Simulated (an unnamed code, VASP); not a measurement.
# Cross-check of SrO between VASP and the unnamed code, part 3 of 3

Wanted: the spread between two codes on one cell, functional and k mesh. The cell is taken from a series of runs on this material, whose earlier steps may have relaxed, scaled, displaced or heated it; both programs get it as it stands.

VASP 6.6.1 and the unnamed code.

So far: Starting point; VASP: elastic constants, LDA, pair 1; the unnamed code: elastic constants, LDA, pair 1; Comparison; the unnamed code: elastic constants, PBEsol; VASP: elastic constants, PBEsol.

**8. VASP: elastic constants, LDA, pair 3**

Level of this step: LDA; plane waves and PAW (Sr_sv, O) (VASP).

Elastic constants are differences of stresses under small strains, so they test the stress and the mesh. The cell compared in this pair holds 34.37 Å³, against 33.60 Å³ for the pair before.

The input, INCAR:

```
SYSTEM = SrO
PREC = Accurate
ENCUT = 600
EDIFF = 1E-08
NELM = 120
ISMEAR = 0
SIGMA = 0.02
LREAL = .FALSE.
ALGO = Normal
GGA = CA
NBANDS = 14
LORBIT = 11
LWAVE = .FALSE.
LCHARG = .FALSE.
ISIF = 3
IBRION = 6
NFREE = 2
POTIM = 0.015
NSW = 1
LASPH = .TRUE.
GGA_COMPAT = .FALSE.
EFERMI = MIDGAP
KPAR = 2
```

The input, POSCAR:

```
SrO
1.0
    0.0000000000      2.5806600000      2.5806600000
    2.5806600000      0.0000000000      2.5806600000
    2.5806600000      2.5806600000      0.0000000000
Sr O
1 1
Direct
    0.0000000000      0.0000000000      0.0000000000
    0.5000000000      0.5000000000      0.5000000000
```

The input, KPOINTS:

```
Automatic mesh
0
Gamma
6 6 6
0 0 0
```

Potentials, in the order of the species: Sr_sv and O (LDA family, release 64).

Command:

```sh
> mpirun -np 2 vasp_std
```

Numbers of over 12 decimals in the logs are rounded to 6 here.

The program printed:

```text
[... set-up lines as in an earlier step ...]
 entering main loop
       N       E                     dE             d eps       ncg     rms          rms(c)
DAV:   1     0.786760340452E+02    0.78676E+02   -0.93103E+03   448   0.125E+03
DAV:   2    -0.117385587643E+02   -0.90415E+02   -0.80221E+02   616   0.245E+02
DAV:   3    -0.154540681740E+02   -0.37155E+01   -0.36874E+01   554   0.460E+01
DAV:   4    -0.155430201177E+02   -0.88952E-01   -0.88913E-01   590   0.665E+00
[...]
DAV:  13    -0.133659013427E+02    0.24702E-06   -0.12795E-06   496   0.850E-03    0.218E-03
DAV:  14    -0.133659013535E+02   -0.10866E-07   -0.81839E-08   496   0.260E-03    0.123E-03
DAV:  15    -0.133659013527E+02    0.81877E-09   -0.23386E-09   278   0.504E-04
   1 F= -.13365901E+02 E0= -.13365901E+02  d E =0.000000E+00
[... from here on, the cycles between the ionic steps are left out ...]
   2 F= -.13347252E+02 E0= -.13347252E+02  d E =0.000000E+00
   3 F= -.13376752E+02 E0= -.13376752E+02  d E =0.000000E+00
   9 F= -.13364546E+02 E0= -.13364546E+02  d E =0.000000E+00
  10 F= -.13364546E+02 E0= -.13364546E+02  d E =0.000000E+00
  11 F= -.13364546E+02 E0= -.13364546E+02  d E =0.000000E+00
  12 F= -.13364546E+02 E0= -.13364546E+02  d E =0.000000E+00
  13 F= -.13364546E+02 E0= -.13364546E+02  d E =0.000000E+00
  14 F= -.13365703E+02 E0= -.13365703E+02  d E =0.000000E+00
  15 F= -.13365703E+02 E0= -.13365703E+02  d E =0.000000E+00
  16 F= -.13365705E+02 E0= -.13365705E+02  d E =0.000000E+00
  17 F= -.13365705E+02 E0= -.13365705E+02  d E =0.000000E+00
 Finite differences progress:
  Degree of freedom:   8/  8
  Displacement:        2/  2
  Total:              16/ 16
```

Hardware: 2 MPI ranks of Intel Xeon 6975P-C (Granite Rapids), shared host.

OUTCAR, selected parts (step 8):

```text
  Total       -0.9977318     -1.0029554     -1.0029554      0.0000000      0.0000000      0.0000000
  in kB      -46.5052566    -46.7487300    -46.7487300      0.0000000      0.0000000      0.0000000
  external PRESSURE =     -46.6675722 kB  Pullay stress =       0.0000000 kB

 POSITION                                       TOTAL-FORCE (eV/Angst)
 -----------------------------------------------------------------------------------
      0.00000      0.00000      0.00000        -0.026372      0.000000      0.000000
      2.56566      2.58066      2.58066         0.026372      0.000000      0.000000
 -----------------------------------------------------------------------------------
    total drift:                               -0.000133     -0.000000     -0.000000

  FREE ENERGIE OF THE ION-ELECTRON SYSTEM (eV)
  ---------------------------------------------------
  free  energy   TOTEN  =       -13.3657052901 eV

  energy  without entropy=      -13.3657052901  energy(sigma->0) =      -13.36570529

[... 1 part as in an earlier step ...]

[... 2 further parts left out ...]
[key lines of the parts left out:]
E-fermi :   2.8418
```

Levels, forces or a CONTCAR printed for this step are those of its last displaced cell, not of the structure at rest.

**9. The unnamed code: elastic constants, LDA, pair 3**

The same cell, functional (in two slightly different forms), mesh and smearing now go to the unnamed code, which takes its cutoff from its data sets.

The cell is taken from a series of runs on this material, whose earlier steps may have relaxed, scaled, displaced or heated it; both programs get it as it stands.

The input, input.yaml:

```yaml
crystal:
  lattice:
    - [0.0, 2.58066, 2.58066]
    - [2.58066, 0.0, 2.58066]
    - [2.58066, 2.58066, 0.0]
  atoms:
    - { symbol: Sr, position: [0.0, 0.0, 0.0] }
    - { symbol: O, position: [0.5, 0.5, 0.5] }
kpoints:
  mp_grid: { grid: [6, 6, 6] }
hamiltonian:
  xc: lda
scf:
  occupations: { method: gaussian, width: 0.02 }
output:
  forces: true
  stress: true
  eigenvalues: true
elastic:
  mode: relaxed_ion
  stencil: two_point
```

Command:

```sh
> dft run input.yaml --threads 4 --pin off --max-ram 8192MiB --backend cpu --events-out ev --progress --plain --runs-dir out
```

The program printed:

```text
[...]
Crystal: 2 atoms, lattice volume = 34.373 Å³
Basis set: ecut = 420 eV, 645 PW (Γ)
Bands: 12, of which v1, the nominal top of the filled ones, is band 8 counted from 1 (7 counted from 0)
Symmetry: 48 space group operations
[...]
k-points: 16 of 216
[...]
2.000e-3       5.5251       -4002.7939285       5    5994    692   relax 0 steps, max|allowed force component| 1.97e-30 eV/Å
[...]
δ    σ_23 (GPa)             F (eV)   n_scf  n_hpsi   n_pw
    -2.000e-3      -0.1135       -4002.7962625       6   10395    692   relax 0 steps, max|allowed force component| 3.87e-29 eV/Å
     2.000e-3       0.1135       -4002.7962625       5    8952    692   relax 0 steps, max|allowed force component| 1.89e-29 eV/Å
[key lines of the parts left out:]
SCF converged after 9 iterations
Free energy (F): -4002.796362 eV
Fermi energy:    8.978040 eV
P = ⅓ Tr σ = -5.2204 GPa (-52.204 kbar)
```

It took 2.7 s on 4 threads of Intel Xeon at 2.70GHz, shared host; peak memory 0.32 GiB.

**10. Differences**

Both answers:

| quantity | unnamed code | VASP | difference |
| --- | --- | --- | --- |
| C11 (GPa) | 154.5 | 166.4 | -7.18 % |
| C22 (GPa) | 154.5 | 166.4 | -7.18 % |
| C33 (GPa) | 154.5 | 166.4 | -7.18 % |
| C12 (GPa) | 42.9 | 47.2 | -9.07 % |
| C13 (GPa) | 42.9 | 47.2 | -9.07 % |
| C23 (GPa) | 42.9 | 47.2 | -9.07 % |
| C44 (GPa) | 56.7 | 56.4 | +0.70 % |
| C55 (GPa) | 56.7 | 56.4 | +0.70 % |
| C66 (GPa) | 56.7 | 56.4 | +0.70 % |

**11. Summary of results**

```yaml
difference_in_c11_elastic_constants_lda_pair_1: -4.4 %
difference_in_c11_elastic_constants_pbesol: -3.8 %
difference_in_c12_elastic_constants_lda_pair_3: -9.1 %
```

In words: The difference in C12 is -9.1 % (elastic constants, LDA, pair 3), beyond the 5 % picked in this series as the mark of a large difference. What causes the difference of the elastic constants, LDA, pair 3 pair stays open here. How closely two codes agree says nothing of how well the functional describes the real material.

**Going back: elastic constants of a cell under stress**

The cell of VASP's elastic run of SrO at PBEsol isn't at equilibrium: it stands at a pressure of 0.6 GPa. IBRION = 6 differentiates the stress times the volume, which gives the slope of stress against strain only at zero stress. Otherwise the constants that change the volume, C11 to C33, come out too low in a compressed cell and too high in a stretched one, each by about the size of the stress along its axis, and VASP doesn't warn of it.

The slopes can be measured directly. The cell is stretched and compressed by 1 % along x, y and z, the atoms are relaxed in each of the six cells, and the stresses are differenced. Six more cells at 0.5 % test the step. Changes to INCAR:

```diff
-ISIF = 3
+ISIF = 2
-IBRION = 6
+IBRION = 2
-NFREE = 2
-POTIM = 0.015
-NSW = 1
+NSW = 40
+EDIFFG = -0.002
```

The first run was on 2 MPI ranks of Intel Xeon 6975P-C (Granite Rapids), shared host. The new runs used another build of VASP 6.6.1, on 2 MPI ranks of AMD EPYC (Zen 3) in a virtual machine, shared host. In GPa, with Cij and Cji averaged:

| constant | first run | from ±1 % | from ±0.5 % |
| --- | --- | --- | --- |
| C11 | 191.0 | 192.3 | 192.0 |
| C12 | 48.0 | 49.1 | 49.1 |
| mean of the nine (Voigt bulk modulus) | 95.7 | 96.8 | 96.7 |

Halving the strain moves no constant by more than 0.4 GPa. On average the direct constants lie 1.2 GPa above the first ones, where the pressure alone would put them 0.6 GPa above. The shear constants weren't repeated. Relaxing the cell to zero stress before an elastic run avoids the question.

**Correction: elastic constants of a cell under stress**

The cell of VASP's elastic run in step 8 isn't at equilibrium: it stands at a pressure of -4.7 GPa. IBRION = 6 differentiates the stress times the volume, which gives the slope of stress against strain only at zero stress. Otherwise the constants that change the volume, C11 to C33, come out too low in a compressed cell and too high in a stretched one, each by about the size of the stress along its axis, and VASP doesn't warn of it.

The slopes can be measured directly. The cell is stretched and compressed by 1 % along x, y and z, the atoms are relaxed in each of the six cells, and the stresses are differenced. Six more cells at 0.5 % test the step. Changes to INCAR:

```diff
-ISIF = 3
+ISIF = 2
-IBRION = 6
+IBRION = 2
-NFREE = 2
-POTIM = 0.015
-NSW = 1
+NSW = 40
+EDIFFG = -0.002
```

The first run was on 2 MPI ranks of Intel Xeon 6975P-C (Granite Rapids), shared host. The new runs used another build of VASP 6.6.1, on 2 MPI ranks of AMD EPYC (Zen 3) in a virtual machine, shared host. In GPa, with Cij and Cji averaged:

| constant | first run | from ±1 % | from ±0.5 % | unnamed code |
| --- | --- | --- | --- | --- |
| C11 | 166.4 | 162.5 | 162.1 | 154.5 |
| C12 | 47.2 | 43.0 | 43.0 | 42.9 |
| mean of the nine (Voigt bulk modulus) | 87.0 | 82.8 | 82.7 | 80.1 |

Halving the strain moves no constant by more than 0.5 GPa. On average the direct constants lie 4.1 GPa below the first ones, close to the 4.7 GPa expected from the pressure. The unnamed code's mean less VASP's goes from -6.8 to -2.7 GPa. The shear constants weren't repeated. Relaxing the cell to zero stress before an elastic run avoids the question.

[Lines on the potential files, build, host, timing and source positions are cut from VASP's logs without a mark.]

[Logs are printed without paths, hosts, clocks, repeated set-up lines and the standing remarks that a program may print on its own settings, such as how far it seeks lower states.]

[Hosts, paths, dates, database ids (printed as entryN), source tags and the programs' standing remarks are cut or masked in the printed files.]

[VASP runs that did not converge can be left out without a line of their own.]
